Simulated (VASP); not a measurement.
# MgI2 in VASP: vibrations by perturbation theory with PBE

Aim: the vibrations by perturbation theory of MgI2 with PBE.

Everything below comes from runs of VASP 6.6.1. Logs are shortened: lines on timing, memory, paths and dates and some standing lists are left out, and cuts for length are marked.

**1. The cell of the first run**

The cell holds a sheet with vacuum, 3 atoms: a = 4.397 Å, b = 4.397 Å, c = 29.935 Å, α = 90.00°, β = 90.00°, γ = 90.00°.

**2. Vibrations by perturbation theory, PBE**

Input file INCAR:

```
SYSTEM = MgI2
PREC = Accurate
ENCUT = 520
EDIFF = 1E-8
ISMEAR = 0
SIGMA = 0.01
LREAL = .False.
LASPH = .True.
NELM = 60
ALGO = Normal
ISIF = 2
LWAVE = .False.
LCHARG = .True.
LDIPOL = .True.
IDIPOL = 3
DIPOL = 0.5 0.5 0.301
GGA = PE
NBANDS = 15
IBRION = 8
NSW = 1
```

Input file KPOINTS:

```
Automatic mesh
0
Gamma
  6 6 1
  0 0 0
```

Input file POSCAR:

```
MgI2
1.0
    4.3968709244      0.0000000000      0.0000000000
    0.0000000000      4.3968709244      0.0000000000
    0.0000000000      0.0000000000     29.9345180000
Mg I
1 2
Direct
    0.5000000000      0.5000000000      0.3006560000
    0.0000000000      0.5000000000      0.3569144465
    0.5000000000      0.0000000000      0.2443975535
```

Potentials or basis: VASP PAW PBE potentials, release 64 (Mg, I).

Command:

```bash
$ cat potpaw_PBE.64/Mg/POTCAR potpaw_PBE.64/I/POTCAR > POTCAR
$ mpirun -np 1 vasp_std > vasp.out
```

OUTCAR:

```text
SYSTEM = MgI2
   PREC = Accurate
   ENCUT = 520
   EDIFF = 1E-8
   ISMEAR = 0
   LREAL = .False.
   LASPH = .True.
   NELM = 60
   ISIF = 2
   GGA = PE
   IBRION = 8
   NSW = 1

 ion  position               nearest neighbor table
   1  0.500  0.500  0.301-   3 2.77   3 2.77   2 2.77   2 2.77
   2  0.000  0.500  0.357-   1 2.77   1 2.77
   3  0.500  0.000  0.244-   1 2.77   1 2.77

  LATTYP: Found a simple tetragonal cell.
 ALAT       =     4.3968709244
 C/A-ratio  =     6.8081411792

  Lattice vectors:

 A1 = (   4.3968709244,   0.0000000000,   0.0000000000)
 A2 = (   0.0000000000,   4.3968709244,   0.0000000000)
 A3 = (   0.0000000000,   0.0000000000,  29.9345180000)

Analysis of symmetry for initial positions (statically):
=====================================================================
 Subroutine PRICEL returns:
 Original cell was already a primitive cell.

 Routine SETGRP: Setting up the symmetry group for a
 simple tetragonal supercell.

 Subroutine GETGRP returns: Found  8 space group operations
 (whereof  4 operations were pure point group operations)
 out of a pool of 16 trial point group operations.

The static configuration has the point symmetry C_2v.
 The point group associated with its full space group is D_2d.

Analysis of symmetry for dynamics (positions and initial velocities):
=====================================================================
 Subroutine PRICEL returns:
 Original cell was already a primitive cell.

 Routine SETGRP: Setting up the symmetry group for a
 simple tetragonal supercell.

 Subroutine GETGRP returns: Found  8 space group operations
 (whereof  4 operations were pure point group operations)
 out of a pool of 16 trial point group operations.

The dynamic configuration has the point symmetry C_2v.
 The point group associated with its full space group is D_2d.

 Subroutine INISYM returns: Found  8 space group operations
 (whereof  4 operations are pure point group operations),
 and found     1 'primitive' translations

----------------------------------------------------------------------------------------

                                     Primitive cell

  volume of cell :     578.7083

  direct lattice vectors                    reciprocal lattice vectors
     4.396870924  0.000000000  0.000000000     0.227434468  0.000000000  0.000000000
     0.000000000  4.396870924  0.000000000     0.000000000  0.227434468  0.000000000
     0.000000000  0.000000000 29.934518000     0.000000000  0.000000000  0.033406250

  length of vectors
     4.396870924  4.396870924 29.934518000     0.227434468  0.227434468  0.033406250

  position of ions in fractional coordinates (direct lattice)
     0.500000000  0.500000000  0.300656000
     0.000000000  0.500000000  0.356914446
     0.500000000  0.000000000  0.244397554

  ion indices of the primitive-cell ions
   primitive index   ion index
                 1           1
                 2           2
                 3           3

----------------------------------------------------------------------------------------

 KPOINTS: Automatic mesh

Automatic generation of k-mesh.
 Grid dimensions read from file:
 generate k-points for:    6    6    1
[... 117 lines left out ...]
      5      -6.0160      2.00000
      6      -5.7512      2.00000
      7      -5.0215      2.00000
      8      -5.0215      2.00000
      9      -1.3065      0.00000
     10      -0.5550      0.00000
     11       0.9078      0.00000
     12       1.0729      0.00000
     13       1.5354      0.00000
     14       1.8129      0.00000
[... 151 lines left out ...]
      4      -6.9358      2.00000
      5      -6.3287      2.00000
      6      -6.0610      2.00000
      7      -6.0610      2.00000
      8      -5.7070      2.00000
      9      -0.1274      0.00000
     10      -0.1274      0.00000
     11      -0.1074      0.00000
     12       1.7605      0.00000
     13       3.2840      0.00000
     14       3.6793      0.00000
     15       3.6793      0.00000

------------------------ aborting loop because EDIFF is reached ----------------------------------------

 vacuum level on the upper side and lower side of the slab       (xc-potential included)        -0.030        -0.029

  FORCE on cell =-STRESS in cart. coord.  units (eV):
  Direction    XX          YY          ZZ          XY          YZ          ZX
  --------------------------------------------------------------------------------------
  -------------------------------------------------------------------------------------
  Total       -0.0253492     -0.0253492     -0.0252589      0.0000000      0.0000000      0.0000000
  in kB       -0.0701803     -0.0701803     -0.0699303      0.0000000      0.0000000      0.0000000
  external PRESSURE =      -0.0700970 kB  Pullay stress =       0.0000000 kB

 VOLUME and BASIS-vectors are now :
 -----------------------------------------------------------------------------
  energy-cutoff  :      520.00
  volume of cell :      578.71
      direct lattice vectors                 reciprocal lattice vectors
     4.396870924  0.000000000  0.000000000     0.227434468  0.000000000  0.000000000
     0.000000000  4.396870924  0.000000000     0.000000000  0.227434468  0.000000000
     0.000000000  0.000000000 29.934518000     0.000000000  0.000000000  0.033406250

 POSITION                                       TOTAL-FORCE (eV/Angst)
 -----------------------------------------------------------------------------------
      2.19844      2.19844      8.99999         0.000000      0.000000      0.000000
      0.00000      2.19844     10.68406         0.000000      0.000000     -0.006803
      2.19844      0.00000      7.31592         0.000000      0.000000      0.006803
 -----------------------------------------------------------------------------------
    total drift:                               -0.000000     -0.000000      0.000004

  FREE ENERGIE OF THE ION-ELECTRON SYSTEM (eV)
  ---------------------------------------------------
  free  energy   TOTEN  =        -7.6123715095 eV

  energy  without entropy=       -7.6123715095  energy(sigma->0) =       -7.61237151

[... ionic steps 2 to 3 ...]

--------------------------------------- Ionic step        4  -------------------------------------------

------------------------ aborting loop because EDIFF is reached ----------------------------------------

[... ionic steps 5 to 5 ...]

--------------------------------------- Ionic step        6  -------------------------------------------

------------------------ aborting loop because EDIFF is reached ----------------------------------------

--------------------------------------- Ionic step        7  -------------------------------------------
[... 5 lines left out ...]
------------------------ aborting loop because EDIFF is reached ----------------------------------------

--------------------------------------- Ionic step        9  -------------------------------------------

 Free energy of the ion-electron system (eV)
  ---------------------------------------------------
  ---------------------------------------------------
  free energy    TOTEN  =        -0.10230189 eV

  energy without entropy =       -0.10230189

------------------------ aborting loop because EDIFF is reached ----------------------------------------

 INTERNAL STRAIN TENSOR  FOR ION    2  DIRECTION 3   (eV/Angst):
 -----------------------------------------------------------------------------
    -8.25578  0.00000  0.00000
     0.00000  0.60023  0.00000
     0.00000  0.00000 -6.65676

 INTERNAL STRAIN TENSOR FOR ION    3 for displacements in x,y,z  (eV/Angst):
          X           Y           Z          XY          YZ          ZX
  --------------------------------------------------------------------------------
  x     0.00000     0.00000     0.00000     0.00000     0.00000     1.10975
  y     0.00000     0.00000     0.00000     0.00000     5.85242     0.00000
  z    -0.60023     8.25578     6.65676     0.00000     0.00000     0.00000

 SECOND DERIVATIVES (NOT SYMMETRIZED)
 ------------------------------------
               1X          1Y          1Z          2X          2Y          2Z          3X          3Y          3Z
  1X    -3.220553    0.000000    0.000000    3.170551    0.000000    0.000000    0.050002    0.000000    0.000000
  1Y     0.000000   -3.220553    0.000000    0.000000    0.050002    0.000000    0.000000    3.170551    0.000000
  1Z     0.000000    0.000000   -4.724726    0.000000    0.000000    2.362363    0.000000    0.000000    2.362363
  2X     3.170252    0.000000    0.000000   -3.502780    0.000000    0.000000    0.332529    0.000000    0.000000
  2Y     0.000000    0.049168    0.000000    0.000000   -0.381785    0.000000    0.000000    0.332617    0.000000
  2Z     0.000000    0.000000   14.043662    0.000000    0.000000   -9.075473    0.000000    0.000000   -4.968189
  3X     0.049168    0.000000    0.000000    0.332617    0.000000    0.000000   -0.381785    0.000000    0.000000
  3Y     0.000000    3.170252    0.000000    0.000000    0.332529    0.000000    0.000000   -3.502780    0.000000
  3Z     0.000000    0.000000   14.043662    0.000000    0.000000   -4.968189    0.000000    0.000000   -9.075473

 Eigenvectors and eigenvalues of the dynamical matrix
 ----------------------------------------------------

   1 f  =    9.452207 THz    59.389970 2PiTHz  315.291698 cm-1    39.091171 meV
             X         Y         Z           dx          dy          dz
      2.198435  2.198435  8.999992    -0.000000    0.000000    0.773471
      0.000000  2.198435 10.684062    -0.000000    0.000000   -0.448187
      2.198435  0.000000  7.315923     0.000000   -0.000000   -0.448187
[... 43 lines left out ...]
   9 f/i=    3.845554 THz    24.162327 2PiTHz  128.273868 cm-1    15.903926 meV
             X         Y         Z           dx          dy          dz
      2.198435  2.198435  8.999992    -0.000000   -0.000000   -0.633832
      0.000000  2.198435 10.684062    -0.000000   -0.000000   -0.546926
      2.198435  0.000000  7.315923    -0.000000   -0.000000   -0.546926

--------------------------------------------------------------------------------------------------------

 ELASTIC MODULI CONTR FROM IONIC RELAXATION (kBar)
 Direction    XX          YY          ZZ          XY          YZ          ZX
 --------------------------------------------------------------------------------
 XX         -30.1063     -9.3985    -34.3507      0.0000     -0.0000     -0.0000
 YY          -9.3985    -30.1063    -34.3507      0.0000     -0.0000     -0.0000
 ZZ         -34.3507    -34.3507    -59.7382      0.0000     -0.0000     -0.0000
 XY           0.0000      0.0000      0.0000      0.0000      0.0000      0.0000
 YZ          -0.0000     -0.0000     -0.0000      0.0000    -30.2938     -0.0000
 ZX          -0.0000     -0.0000     -0.0000      0.0000     -0.0000    -38.1463
 --------------------------------------------------------------------------------

 vacuum level on the upper side and lower side of the slab         1.501         1.502
```

It took 28 min on 1 thread of Intel Xeon Platinum 8259CL at 2.50GHz (Skylake/Cascade Lake), shared host; peak memory 1.1 GiB.

Results:

```yaml
Highest_phonon_frequency_at_Γ_LO-TO_splitting_left_out: 315 cm⁻¹
Most_unstable_mode: 128i cm⁻¹
```

Phonon frequencies in cm⁻¹ (negative: imaginary):
| q point | frequencies |
| --- | --- |
| (0.000, 0.000, 0.000) | -128 0 0 39 39 94 207 207 315 |

Caveat: some modes are imaginary; spin-orbit coupling is left out, which moves the levels of the heavy elements.

A closer look at the VASP input:

A setting needs another look in the VASP run above. The input combines linear response with the dipole correction (LDIPOL). VASP 6.6.1 accepts that, but its response along the slab's normal is then wrong, which can show as a false mode. The response step should run without the correction, or use finite differences.

The run was repeated with LDIPOL, IDIPOL and DIPOL removed from the response step, and nothing else changed.

|  | first run | second run |
| --- | --- | --- |
| lowest mode of the calculated cell (cm⁻¹) | -128 | 0 |
| highest mode of the calculated cell (cm⁻¹) | 315 | 304 |

A negative frequency stands for an imaginary one. With the change the lowest mode rises by 128 cm⁻¹ and the highest mode falls by 11 cm⁻¹ (3.5 %). As far as this setting goes, the second run's values are the better ones. The other settings and the input cell are as before, and weren't tested.

Both runs used VASP 6.6.1, the later one in a build with local bug fixes that don't change this comparison. The second took 21 min on one core of an Intel Xeon 6975P-C, on a shared host.
